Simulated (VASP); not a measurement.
The system is BeTe.

```
CELL_PARAMETERS angstrom
4.00866 0.00450 0.07216
-2.00043 3.50476 -0.02685
0.23684 0.03498 13.02288
ATOMIC_POSITIONS crystal
Be 0.65166 0.31183 0.74080
Be 0.00497 0.02421 0.99660
Be 0.99680 0.00986 0.50584
Be 0.33540 0.66998 0.25426
Te 0.99709 0.99976 0.69045
Te 0.67161 0.34328 0.93521
Te 0.30744 0.66491 0.43763
Te 0.99593 0.02709 0.18442
```

The cell was built by a generator and needn't be a form met in nature.

- Program: VASP 6.6.1
- Task: relaxation of cell and atoms
- Functional: PBE
- Potentials or basis: VASP PAW PBE potentials, release 64 (Be, Te)
- Cutoff: 520 eV
- k mesh: 5 × 5 × 2
- Occupations: gaussian, width 0.05 eV
- Spin: no spin polarisation

At the start: pressure 0.1 GPa; volume 22.88 Å³/atom.

Problem. How do energy, volume and symmetry change on relaxing?

Solution. Over 13 steps the energy falls by 27.9 meV/atom and the volume is 22.79 Å³/atom (-0.4 %); space group P2_1 (No. 4, to 0.05 Å).

The path:
| step | energy change (eV) | largest force (eV/Å) | pressure (GPa) | volume (Å³) |
| --- | --- | --- | --- | --- |
| 1 | 0.0000 | 0.9706 | 0.14 | 183.02 |
| 2 | -0.1571 | 0.5061 | -0.30 | 183.54 |
| 3 | -0.1879 | 0.2887 | -0.44 | 183.86 |
| 4 | -0.2080 | 0.2049 | 0.08 | 182.04 |
| 5 | -0.2088 | 0.2007 | 0.22 | 181.57 |
| 6 | -0.2155 | 0.1144 | 0.06 | 182.17 |
| 7 | -0.2177 | 0.1117 | -0.14 | 182.79 |
| 8 | -0.2211 | 0.0691 | -0.04 | 182.36 |
| 9 | -0.2214 | 0.0554 | 0.02 | 182.17 |
| 10 | -0.2225 | 0.0346 | 0.02 | 182.17 |
| 11 | -0.2226 | 0.0401 | 0.02 | 182.17 |
| 12 | -0.2226 | 0.0386 | 0.02 | 182.17 |
| 13 | -0.2230 | 0.0296 | -0.01 | 182.30 |

Final structure:
```
Be Te
1.0
     4.00428   -0.00186   -0.00124
    -2.00392    3.47141    0.00116
    -0.00404    0.00085   13.11797
Be Te
4 4
Cartesian
  1.9777 1.1459 9.8282
  -0.0228 0.0427 0.0001
  3.9540 0.0113 6.5527
  -0.0391 2.3561 3.2659
  1.9746 3.4598 9.0033
  1.9765 1.1973 12.2947
  -0.0525 2.3296 5.7343
  3.9677 0.0423 2.4477
```

The PBE cell relaxation behind this (8 atoms in its input) needed 78 s of wall time on 4 MPI ranks of Intel Xeon Platinum 8488C (Sapphire Rapids). Launch command: `mpirun -np 4 vasp_std > vasp.out`. The host was shared, so the time is rough.

Refining the calculation:

There is a warning in the output of the VASP run above:

```
You have a (more or less) 'small supercell' and for smaller cells
it is recommended to use the reciprocal-space projection scheme!
The real-space optimization is not efficient for small cells and it
is also less accurate ...
Therefore, set LREAL=.FALSE. in the INCAR file.
```

LREAL = Auto evaluates the projectors on a real-space grid. That approximation is meant to save time in large cells, and LREAL = .FALSE. avoids its error.

The run was repeated with this line in the INCAR, all else as before:

```
LREAL = .FALSE.
```

The warning no longer appears.

|  | first run | second run |
| --- | --- | --- |
| relaxed volume per atom (Å³) | 22.79 | 22.76 |
| relaxed length of the first cell vector (Å) | 4.004 | 4.004 |
| relaxed length of the third cell vector (Å) | 13.118 | 13.112 |

Here the values hardly move, which could only be known by checking.

Both runs used VASP 6.6.1, the later one in a build with local bug fixes. The second took 6.8 min on one core of an Intel Xeon Platinum 8375C, on a shared host.
